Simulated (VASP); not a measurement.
Input of a VASP 6.6.1 run:

Contents of INCAR:

```
SYSTEM = MgO
PREC     = Accurate       ! precision mode
ENCUT    = 600            ! plane-wave cutoff, eV
EDIFF    = 1E-6           ! SCF threshold, eV
ISMEAR   = 0              ! smearing method
SIGMA    = 0.01           ! smearing width, eV
LREAL    = Auto         
LASPH    = .TRUE.         ! aspherical terms in the spheres
NELM     = 120            ! most SCF steps
ALGO     = Normal         ! electronic algorithm
ISIF     = 2              ! what is computed and relaxed
LWAVE    = .FALSE.        ! write WAVECAR
LCHARG   = .FALSE.        ! write CHGCAR
NBANDS   = 150            ! bands
GGA_COMPAT= .FALSE.
```

File KPOINTS:

```
Automatic mesh
0
Gamma
  2 2 2
  0.5 0.5 0.5
```

Contents of POSCAR:

```
MgO
1.0
    4.1591586629     -4.1591586629      4.1591586629
   -4.1591586629     -4.1591586629     -4.1591586629
    4.1591586629      4.1591586629     -4.1591586629
Mg O
16 16
Direct
    0.7500000000      0.2500000000      0.0000000000
    0.0000000000      0.2500000000      0.7500000000
    0.0000000000      0.0000000000      0.0000000000
    0.2500000000      0.2500000000      0.5000000000
    0.2500000000      0.0000000000      0.7500000000
    0.2500000000      0.7500000000      0.0000000000
    0.5000000000      0.2500000000      0.2500000000
    0.5000000000      0.0000000000      0.5000000000
    0.5000000000      0.7500000000      0.7500000000
    0.5000000000      0.5000000000      0.0000000000
    0.7500000000      0.0000000000      0.2500000000
    0.7500000000      0.7500000000      0.5000000000
    0.7500000000      0.5000000000      0.7500000000
    0.0000000000      0.7500000000      0.2500000000
    0.0000000000      0.5000000000      0.5000000000
    0.2500000000      0.5000000000      0.2500000000
    0.5000000000      0.2500000000      0.7500000000
    0.7500000000      0.2500000000      0.5000000000
    0.7500000000      0.0000000000      0.7500000000
    0.0000000000      0.2500000000      0.2500000000
    0.0000000000      0.0000000000      0.5000000000
    0.0000000000      0.7500000000      0.7500000000
    0.2500000000      0.2500000000      0.0000000000
    0.2500000000      0.0000000000      0.2500000000
    0.2500000000      0.7500000000      0.5000000000
    0.2500000000      0.5000000000      0.7500000000
    0.5000000000      0.0000000000      0.0000000000
    0.5000000000      0.7500000000      0.2500000000
    0.5000000000      0.5000000000      0.5000000000
    0.7500000000      0.7500000000      0.0000000000
    0.7500000000      0.5000000000      0.2500000000
    0.0000000000      0.5000000000      0.0000000000
```

Potentials or basis: VASP PAW LDA potentials, release 64 (Mg_sv, O).

The run is started by

```bash
$ cat potpaw_LDA.64/Mg_sv/POTCAR potpaw_LDA.64/O/POTCAR > POTCAR
$ mpirun -np 1 vasp_std > vasp.out
```

Problem. What does it give for the band gap on the k mesh?

Solution. 6.50 eV.

Problem. Estimate the pressure.

Solution. 0.5 GPa.

Caveat: the cutoff is under 1.25 times the usual one of these potentials, so pressure, stress and relaxed cells hold a basis-set (Pulay) error; a shifted mesh leaves out Γ, where band edges can lie. A k mesh can miss the band edges.

Refining the calculation:

A setting needs another look in the VASP run above. ENCUT = 600 eV leaves little margin over the default cutoff (ENMAX) of the Mg_sv potential. An incomplete basis shows most in the stress, where it acts as a false pressure (Pulay stress), and so also in a relaxed cell. The usual choice for stresses is about 1.3 times the largest ENMAX.

So the calculation was run again with this line in the INCAR, and nothing else changed:

```
ENCUT = 650
```

|  | first run | second run |
| --- | --- | --- |
| pressure (GPa) | 0.47 | 0.03 |
| gap on the k mesh (eV) | 6.50 | 6.50 |

With the change the pressure falls by 0.44 GPa. As far as this setting goes, the second run's values are the better ones. The other settings and the input cell are as before, and weren't tested.

Both runs used VASP 6.6.1, the later one in a build with local bug fixes that don't change this comparison. The second took 138 s on one core of an Intel Xeon 6975P-C, on a shared host.
